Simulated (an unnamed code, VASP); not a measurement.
## SrTe7 in VASP and in the unnamed code

The input INCAR:

```
PREC = Accurate
ENCUT = 600
EDIFF = 1E-6
ISMEAR = 0
SIGMA = 0.1
LREAL = False
LASPH = True
NELM = 80
ALGO = Normal
ISIF = 3
LWAVE = False
LCHARG = False
GGA = PE
IBRION = 2
NSW = 100
EDIFFG = -0.01
```

KPOINTS

```
regular mesh
0
Gamma
  8 8 8
```

POSCAR

```
SrTe7
1.0
   -3.8855183381      3.8855183381      3.8855183381
    3.8855183381     -3.8855183381      3.8855183381
    3.8855183381      3.8855183381     -3.8855183381
Sr Te
1 7
Direct
    0.0000000000      0.0000000000      0.0000000000
    0.0000000000      0.5000000000      0.5000000000
    0.5000000000      0.5000000000      0.0000000000
    0.5000000000      0.0000000000      0.5000000000
    0.0000000000      0.0000000000      0.5000000000
    0.0000000000      0.5000000000      0.0000000000
    0.5000000000      0.0000000000      0.0000000000
    0.5000000000      0.5000000000      0.5000000000
```

Input for the unnamed code:

```yaml
crystal:
  lattice:
    - [-3.8855183381, 3.8855183381, 3.8855183381]
    - [3.8855183381, -3.8855183381, 3.8855183381]
    - [3.8855183381, 3.8855183381, -3.8855183381]
  atoms:
    - { symbol: Sr, position: [0.0, 0.0, 0.0] }
    - { symbol: Te, position: [0.0, 0.5, 0.5] }
    - { symbol: Te, position: [0.5, 0.5, 0.0] }
    - { symbol: Te, position: [0.5, 0.0, 0.5] }
    - { symbol: Te, position: [0.0, 0.0, 0.5] }
    - { symbol: Te, position: [0.0, 0.5, 0.0] }
    - { symbol: Te, position: [0.5, 0.0, 0.0] }
    - { symbol: Te, position: [0.5, 0.5, 0.5] }
basis:
  ecutwfc: 420
kpoints:
  mp_grid: { grid: [8, 8, 8] }
hamiltonian:
  xc: pbe
scf:
  occupations: { method: gaussian, width: 0.1 }
output:
  forces: true
  stress: true
  eigenvalues: true
  write_density: true
  write_potential: true
  elf: true
  volumetric_format: npy
relax:
  adjacent_minimum: "off"
  f_tol: 0.01
  max_steps: 80
  cell: { stress_tol: 0.05 }
```

Change from the starting cell: species swapped into the Fe7Co type (Im-3m, No. 229).

Alike in both runs: task relaxation of cell and atoms; functional PBE; k mesh 8 × 8 × 8; occupations gaussian, width 0.1 eV; no spin polarisation.

|  | VASP | unnamed code |
| --- | --- | --- |
| version | VASP 6.6.1 | unnamed code |
| potentials or method | VASP PAW PBE potentials, release 64 (Sr_sv, Te) | scalar-relativistic, plane waves, PAW |
| plane-wave cutoff (eV) | 600 | 420 |
| valence electrons in the cell | 52 | 122 |

```csv
,VASP,unnamed code,unnamed code less VASP
"gap on the k mesh at the Fermi level, each at its own relaxed structure (eV)",none,none,-
relaxed volume (Å³/atom),29.86,29.87,+0.013
relaxed length of the cell vector where the two differ most in proportion (Å),6.770,6.771,+0.0010
```

A gap of «none» marks a metal or a gap that the smearing closes. VASP's potentials hold 52 valence electrons a cell and the unnamed code's 122, so a difference there can come from the potentials and not from the codes.

Neither program's run includes spin-orbit coupling. Noted on VASP's run: too few bands were computed for a metal, which may touch its energy and stress.

Cost of the runs:

|  | VASP | unnamed code |
| --- | --- | --- |
| wall time | not given | 146 s |
| run on | 1 core | 1 thread |
| processor | Intel Xeon 6975P-C (Granite Rapids) | Arm Neoverse V2 |
| launch command | `mpirun -np 1 vasp_std > vasp.out` | `dft run input.yaml --threads 1 --pin off --max-ram 2048MiB --backend cpu --events-out ev --progress --plain --runs-dir out` |

Each run was timed once on a host shared with other jobs, which can slow it. The unnamed code's time covers its whole relaxation, of 4 steps. The unnamed code was a development build. These times show the scale of the cost.

Follow-up:

There is a warning in the output of the VASP run above:

```
Your highest band is occupied at some k-points! Unless you are
performing a calculation for an insulator or semiconductor, without
unoccupied bands, you have included TOO FEW BANDS!! Please increase
the parameter NBANDS in file INCAR to ensure that the highest band
is unoccupied at all k-points. It is always recommended to include
a few unoccupied bands to accelerate the convergence of
molecular-dynamics runs (even for insulators or semiconductors),
since the presence of unoccupied bands improves wavefunction
prediction and helps to suppress 'band-crossings'.
```

With 31 bands the highest one wasn't always empty. A run without an empty band can't tell whether further states should be occupied, and if they should, its results are off.

So the calculation was run again with this line in the INCAR, all else as before:

```
NBANDS = 44
```

The warning no longer appears.

|  | first run | second run |
| --- | --- | --- |
| relaxed volume per atom (Å³) | 29.86 | 29.86 |
| relaxed length of the first cell vector (Å) | 6.770 | 6.770 |

Here the values hardly move, which could only be known by checking.

Both runs used VASP 6.6.1, the later one in a build with local bug fixes.
